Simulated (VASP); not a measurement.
# GaAs (F-43m) in VASP: G0W0 quasiparticle levels with PBE

Aim: the G0W0 quasiparticle levels of GaAs with PBE.

Everything below comes from runs of VASP 6.6.1. Logs are shortened: lines on timing, memory, paths and dates and some standing lists are left out, and cuts for length are marked.

## Step 1: The cell of the first run

Symmetry: F-43m, No. 216, cubic system. Conventional cell: a = 5.666 Å, b = 5.666 Å, c = 5.666 Å, α = 90.00°, β = 90.00°, γ = 90.00°. Ga (site symmetry -43m) has 4 As at 2.45 Å within 3.2 Å. Within 3.2 Å of As (site symmetry -43m) lie 4 Ga at 2.45 Å.

## Step 2: G0W0 quasiparticle levels, PBE

File POSCAR:

```
GaAs
1.0
    0.0000000000      2.8330850941      2.8330850941
    2.8330850941      0.0000000000      2.8330850941
    2.8330850941      2.8330850941      0.0000000000
Ga As
1 1
Direct
    0.0000000000      0.0000000000      0.0000000000
    0.2500000000      0.2500000000      0.2500000000
```

File INCAR.step1:

```
PREC = Accurate ; ENCUT = 500
EDIFF = 1E-8 ; ISMEAR = 0
SIGMA = 0.01 ; LREAL = F
LASPH = T ; NELM = 60
ALGO = Normal ; LWAVE = T
LCHARG = F ; GGA = PE
```

File INCAR.step2:

```
PREC = Accurate ; ENCUT = 500
EDIFF = 1E-8 ; ISMEAR = 0
SIGMA = 0.01 ; LREAL = F
LASPH = T ; NELM = 1
ALGO = Exact ; LWAVE = T
LCHARG = F ; GGA = PE
NBANDS = 82 ; LOPTICS = T
ISTART = 1
```

File INCAR.step3:

```
PREC = Accurate ; ENCUT = 500
EDIFF = 1E-8 ; ISMEAR = 0
SIGMA = 0.01 ; LREAL = F
LASPH = T ; ALGO = EVGW0
LWAVE = F ; LCHARG = F
GGA = PE ; NELMGW = 1
NBANDS = 82 ; ENCUTGW = 80.0
NOMEGA = 48 ; PRECFOCK = Fast
ISTART = 1 ; NBANDSGW = 17
```

File KPOINTS:

```
regular mesh
0
Gamma
  4 4 4
```

Potentials or basis: VASP PAW PBE potentials, release 64 (Ga_d_GW, As_GW).

Started as:

```
cat potpaw_PBE.64/Ga_d_GW/POTCAR potpaw_PBE.64/As_GW/POTCAR > POTCAR
cp INCAR.step1 INCAR
mpirun -np 1 vasp_std > vasp.out
cp INCAR.step2 INCAR
mpirun -np 1 vasp_std > vasp.out
cp INCAR.step3 INCAR
mpirun -np 1 vasp_std > vasp.out
```

OUTCAR:

```text
PREC = Accurate
   ENCUT = 500
   EDIFF = 1E-8
   ISMEAR = 0
   LREAL = F
   LASPH = T
   GGA = PE
   NELMGW = 1
   ENCUTGW = 80.0
   PRECFOCK = Fast
   ISTART = 1

 ion  position               nearest neighbor table
   1  0.000  0.000  0.000-   2 2.45   2 2.45   2 2.45   2 2.45
   2  0.250  0.250  0.250-   1 2.45   1 2.45   1 2.45   1 2.45

  LATTYP: Found a face centered cubic cell.
 ALAT       =     5.6661701882

  Lattice vectors:

 A1 = (   0.0000000000,   2.8330850941,   2.8330850941)
 A2 = (   2.8330850941,   0.0000000000,   2.8330850941)
 A3 = (   2.8330850941,   2.8330850941,   0.0000000000)

Analysis of symmetry for initial positions (statically):
=====================================================================
 Subroutine PRICEL returns:
 Original cell was already a primitive cell.

 Routine SETGRP: Setting up the symmetry group for a
 face centered cubic supercell.

 Subroutine GETGRP returns: Found 24 space group operations
 (whereof 24 operations were pure point group operations)
 out of a pool of 48 trial point group operations.

The static configuration has the point symmetry T_d .

Analysis of symmetry for dynamics (positions and initial velocities):
=====================================================================
 Subroutine PRICEL returns:
 Original cell was already a primitive cell.

 Routine SETGRP: Setting up the symmetry group for a
 face centered cubic supercell.

 Subroutine GETGRP returns: Found 24 space group operations
 (whereof 24 operations were pure point group operations)
 out of a pool of 48 trial point group operations.

The dynamic configuration has the point symmetry T_d .

 Subroutine INISYM returns: Found 24 space group operations
 (whereof 24 operations are pure point group operations),
 and found     1 'primitive' translations

----------------------------------------------------------------------------------------

                                     Primitive cell

  volume of cell :      45.4788

  direct lattice vectors                    reciprocal lattice vectors
     0.000000000  2.833085094  2.833085094    -0.176486051  0.176486051  0.176486051
     2.833085094  0.000000000  2.833085094     0.176486051 -0.176486051  0.176486051
     2.833085094  2.833085094  0.000000000     0.176486051  0.176486051 -0.176486051

  length of vectors
     4.006587363  4.006587363  4.006587363     0.305682807  0.305682807  0.305682807

  position of ions in fractional coordinates (direct lattice)
     0.000000000  0.000000000  0.000000000
     0.250000000  0.250000000  0.250000000

  ion indices of the primitive-cell ions
   primitive index   ion index
                 1           1
                 2           2

----------------------------------------------------------------------------------------

 KPOINTS: regular mesh

Automatic generation of k-mesh.
 Grid dimensions read from file:
 generate k-points for:    4    4    4

 Generating k-lattice:

  Cartesian coordinates                     Fractional coordinates (reciprocal lattice)
    -0.044121513  0.044121513  0.044121513     0.250000000  0.000000000  0.000000000
     0.044121513 -0.044121513  0.044121513     0.000000000  0.250000000  0.000000000
     0.044121513  0.044121513 -0.044121513     0.000000000  0.000000000  0.250000000

  Length of vectors
     0.076420702  0.076420702  0.076420702

  Shift w.r.t. Gamma in fractional coordinates (k-lattice)
     0.000000000  0.000000000  0.000000000

 Subroutine IBZKPT returns following result:
 ===========================================

 Found      8 irreducible k-points:

 Following reciprocal coordinates:
            Coordinates               Weight
  0.000000  0.000000  0.000000      1.000000
  0.250000  0.000000  0.000000      8.000000
  0.500000  0.000000  0.000000      4.000000
  0.250000  0.250000  0.000000      6.000000
  0.500000  0.250000  0.000000     24.000000
 -0.250000  0.250000  0.000000     12.000000
  0.500000  0.500000  0.000000      3.000000
 -0.250000  0.500000  0.250000      6.000000
   k-points           NKPTS =      8   k-points in BZ     NKDIM =     64   number of bands    NBANDS=     82
   number of dos      NEDOS =    301   number of ions     NIONS =      2
   total plane-waves  NPLWV =  27000
   dimension x,y,z NGX =    30 NGY =   30 NGZ =   30
   dimension x,y,z NGXF=    60 NGYF=   60 NGZF=   60
   ions per type =               1   1
   NGX,Y,Z   is equivalent  to a cutoff of  12.45, 12.45, 12.45 a.u.
   NGXF,Y,Z  is equivalent  to a cutoff of  24.90, 24.90, 24.90 a.u.
 SYSTEM =  unknown system
   PREC   = accura    normal or accurate (medium, high low for compatibility)
   ISTART =      1    job   : 0-new  1-cont  2-samecut
   ICHARG =      0    charge: 1-file 2-atom 10-const
   ISPIN  =      1    spin polarized calculation?
   LNONCOLLINEAR =      F non collinear calculations
   LSORBIT =      F    spin-orbit coupling
   LASPH  =      T    aspherical Exc in radial PAW
   ENCUT  =  500.0 eV  36.75 Ry    6.06 a.u.   7.30  7.30  7.30*2*pi/ulx,y,z
   NELM   =     60;   NELMIN=  2; NELMDL=  0     # of ELM steps
   EDIFF  = 0.1E-07   stopping-criterion for ELM
   LREAL  =      F    real-space projection
   EDIFFG = 0.1E-06   stopping-criterion for IOM
   NSW    =      0    number of steps for IOM
   IBRION =     -1    ionic relax: 0-MD 1-quasi-New 2-CG
   NFREE  =      0    steps in history (QN), initial steepest desc. (CG)
   ISIF   =      0    stress and relaxation
   ISYM   =      3    0-nonsym 1-usesym 2-fastsym
   POTIM  = 0.5000    time-step for ionic-motion
   TEBEG  =    0.0;   TEEND  =   0.0 temperature during run
   PSTRESS=    0.0 pullay stress
   NELECT =      18.0000    total number of electrons
   NUPDOWN=      -1.0000    fix difference up-down
   EMIN   =  10.00;   EMAX   =-10.00  energy-range for DOS
   EFERMI =   0.00;   METHOD = LEGACY
   ISMEAR =     0;   SIGMA  =   0.01  broadening in eV -4-tet -1-fermi 0-gaus
   EFERMI_NEDOS =   21; number of points for ismear=-14 and -15
   IALGO  =     38    algorithm
   IMIX   =      4    mixing-type and parameters
     AMIX     =   0.40;   BMIX     =  1.00
     AMIX_MAG =   1.60;   BMIX_MAG =  1.00
  volume/ion in A,a.u.               =      22.74       153.45
  Fermi-wavevector in a.u.,A,eV,Ry     =   1.201977  2.271407 19.656990  1.444748
  Thomas-Fermi vector in A             =   2.337771
   LORBIT       =      0    0 simple, 1 ext, 2 COOP (PROOUT), +10 PAW based schemes
   GGA     = PE    functional components
   LHFCALC =     T    Hartree Fock is set to
   PRECFOCK=fast      Normal, Fast or Accurate (Low or Medium for compatibility)
   ENCUT4O =  -1.0   cutoff for four orbital integrals eV
   NKREDX  =     1    reduce k-point grid by
   NKREDY  =     1    reduce k-point grid by
   NKREDZ  =     1    reduce k-point grid by
   AEXX    =    1.0000 exact exchange contribution
   HFSCREEN=    0.0000 screening length (either q_TF or 0.3 A-1)
   HFSCREENC=   0.0000 screening length for correlation (either q_TF or 0.3 A-1)
   ENCUTFOCK=  -1.0 apply spherical cutoff to Coloumb kernel
   IVDW    =     0    specifies the selected vdW correction
   LEPSILON=     F    determine dielectric tensor
   LRPA    =     F    only Hartree local field effects (RPA)
   LRPAFORCE           =     F    calculate RPA forces
   ENCUTGW             =  80.0    cutoff for response function in eV
   ENCUTGWSOFT         =  64.0    soft cutoff for Coulomb kernel in GW response function in eV
   ENCUTLF             =  -1.0    cutoff for local field effects
   NELMGW              =     1    number of iterations in solving QP/BSE equation
   NELMHF              =     1    number of iterations in the inner HF iteration
   NKREDLFX            =     1    NKREDLFY  =   1   NKREDLFZ  =   1
 non-spin polarized calculation
 Gauss-broadening in eV      SIGMA  =   0.01
  energy-cutoff  :      500.00
  volume of cell :       45.48
 maximum number of plane-waves:      1174
 NGX is ok and might be reduce to    30
  NGX = 18; NGY = 18; NGZ = 18
   NGX = 15   NGY = 15   NGZ = 15
 maximum number of plane-waves:        80
 NGX is ok and might be reduce to    14

 QP shifts <psi_nk| G(iteration)W_0 |psi_nk>: iteration 1
 for sc-GW calculations column KS-energies equals QP-energies in previous step
 and V_xc(KS)=  KS-energies - (<T + V_ion + V_H > + <T+V_H+V_ion>^1  + <V_x>^1)

 k-point   1 :       0.0000    0.0000    0.0000
  band No.  KS-energies  QP-energies   sigma(KS)   V_xc(KS)     V^pw_x(r,r')   Z            occupation Imag(sigma)

      1     -11.0129     -13.8960     -25.9764     -21.7135     -35.0689       0.6763       2.0000       0.2753
      2     -11.0129     -13.8960     -25.9764     -21.7135     -35.0689       0.6763       2.0000       0.2753
      3     -11.0129     -13.8960     -25.9764     -21.7135     -35.0689       0.6763       2.0000       0.2753
      4     -10.9369     -13.8449     -26.1032     -21.8123     -35.1674       0.6777       2.0000       0.2429
      5     -10.9369     -13.8449     -26.1032     -21.8123     -35.1674       0.6777       2.0000       0.2429
      6      -8.8466      -9.1193     -11.5538     -11.1257     -18.0789       0.6371       2.0000       0.9772
[... 9 lines left out ...]
     16      13.8927      13.8996      -9.7802      -9.7894      -4.4837       0.7453       0.0000      -0.3083
     17      15.3359      15.1848      -7.8802      -7.6797      -2.2097       0.7536       0.0000      -0.4269

 k-point   2 :       0.2500    0.0000    0.0000
  band No.  KS-energies  QP-energies   sigma(KS)   V_xc(KS)     V^pw_x(r,r')   Z            occupation Imag(sigma)

      1     -11.0534     -13.8728     -25.6742     -21.4982     -34.7432       0.6751       2.0000       0.2901
      2     -11.0021     -13.8909     -26.0030     -21.7352     -35.0963       0.6769       2.0000       0.2739
      3     -11.0021     -13.8909     -26.0030     -21.7352     -35.0963       0.6769       2.0000       0.2739
      4     -10.9365     -13.8491     -26.1029     -21.8131     -35.1700       0.6790       2.0000       0.2433
      5     -10.9365     -13.8491     -26.1029     -21.8131     -35.1700       0.6790       2.0000       0.2433
      6      -8.1606      -8.4804     -11.9747     -11.4905     -18.2864       0.6604       2.0000       0.9352
[... 9 lines left out ...]
     16      12.8140      12.7422      -9.1355      -9.0403      -3.9638       0.7541       0.0000      -0.2820
     17      15.7054      15.7298      -8.6237      -8.6562      -2.8176       0.7517       0.0000      -0.5027

 k-point   3 :       0.5000    0.0000    0.0000
  band No.  KS-energies  QP-energies   sigma(KS)   V_xc(KS)     V^pw_x(r,r')   Z            occupation Imag(sigma)
[... 85 lines left out ...]
      1     -11.1193     -13.8817     -25.4376     -21.3303     -34.4973       0.6725       2.0000       0.3026
      2     -10.9650     -13.8805     -26.1040     -21.8165     -35.2034       0.6800       2.0000       0.2695
      3     -10.9650     -13.8805     -26.1040     -21.8165     -35.2034       0.6800       2.0000       0.2695
      4     -10.9617     -13.8480     -26.0097     -21.7377     -35.0675       0.6756       2.0000       0.2479
      5     -10.9245     -13.8426     -26.1266     -21.8384     -35.2039       0.6805       2.0000       0.2428
      6      -6.3604      -6.6348     -12.7249     -12.3267     -18.4557       0.6892       2.0000       0.7585
[... 9 lines left out ...]
     16      17.1100      17.1238      -9.8479      -9.8664      -4.0735       0.7457       0.0000      -0.5774
     17      17.1100      17.1238      -9.8479      -9.8664      -4.0735       0.7457       0.0000      -0.5774

 k-point   8 :      -0.2500    0.5000    0.2500
  band No.  KS-energies  QP-energies   sigma(KS)   V_xc(KS)     V^pw_x(r,r')   Z            occupation Imag(sigma)

      1     -11.1063     -13.8662     -25.4454     -21.3421     -34.5087       0.6726       2.0000       0.3042
      2     -10.9828     -13.8901     -26.0589     -21.7766     -35.1519       0.6789       2.0000       0.2676
      3     -10.9696     -13.8725     -26.0670     -21.7885     -35.1609       0.6785       2.0000       0.2680
      4     -10.9472     -13.8532     -26.0799     -21.7933     -35.1477       0.6779       2.0000       0.2460
      5     -10.9327     -13.8419     -26.1025     -21.8166     -35.1745       0.6788       2.0000       0.2433
      6      -6.3037      -6.5835     -12.8473     -12.4411     -18.5787       0.6887       2.0000       0.7494
[... 9 lines left out ...]
     16      17.0678      17.1390      -9.3746      -9.4699      -3.3931       0.7474       0.0000      -0.6365
     17      17.4175      17.6084      -9.7218      -9.9797      -3.5746       0.7402       0.0000      -0.6408
```

Run time: 2.8 min. Hardware: 1 thread of Intel Xeon 6975P-C, shared host; peak memory 0.44 GiB.

Results:

```
Band gap on the k mesh, mean-field level : 0.45 eV, direct
Quasiparticle gap                        : 1.34 eV
Least direct quasiparticle gap           : 1.34 eV
```

Mean-field levels at points of the mesh, in eV from the valence-band top:
```tsv
k point	band 6	band 7	band 8	band 9	band 10	band 11	band 12	band 13
(0.00, 0.00, 0.00)	-12.68	0.00	0.00	0.00	0.45	3.69	3.69	3.69
(0.50, 0.00, 0.00)	-10.93	-6.62	-1.14	-1.14	0.96	4.60	4.60	7.73
(0.50, 0.50, 0.00)	-10.20	-6.81	-2.67	-2.67	1.45	1.64	10.09	10.09
```

Caveat: the k points lie up to 0.48 Å⁻¹ apart; screening cutoff and mesh are small and nothing is extrapolated, so the quasiparticle values aren't converged.

A second look at the settings:

The output of the VASP run above holds a warning:

```
Automatic setting of frequency mesh for GW failed. Frequency mesh
properly not suitable for determining QP energies. Consider
increasing number of kpoints.
```

The frequency grid, with NOMEGA = 48 and OMEGAMAX left to VASP, is too coarse for a Kohn–Sham gap of 0.45 eV. The warning speaks of k-points, but it appears when OMEGAMAX/NOMEGA is more than about half the Kohn–Sham gap, and a denser frequency grid ends it on the same k mesh.

So the calculation was run again with these lines in the INCAR, and nothing else changed:

```
NOMEGA = 144
OMEGAMAX = 30
```

The warning no longer appears. A third run, with NOMEGA = 240, tests whether that is enough.

|  | first run | second run | third run |
| --- | --- | --- | --- |
| quasiparticle gap (eV) | 1.34 | 1.34 | 1.32 |

Here the coarse grid did little harm: the three gaps lie within 0.02 eV. That could only be known by checking. The k mesh, the bands and the response cutoff are unchanged, so this says nothing about their convergence.

All runs used VASP 6.6.1, the later ones in a build with local bug fixes that don't change this comparison. The second took 76 s on one core of an Intel Xeon 6975P-C, on a shared host.
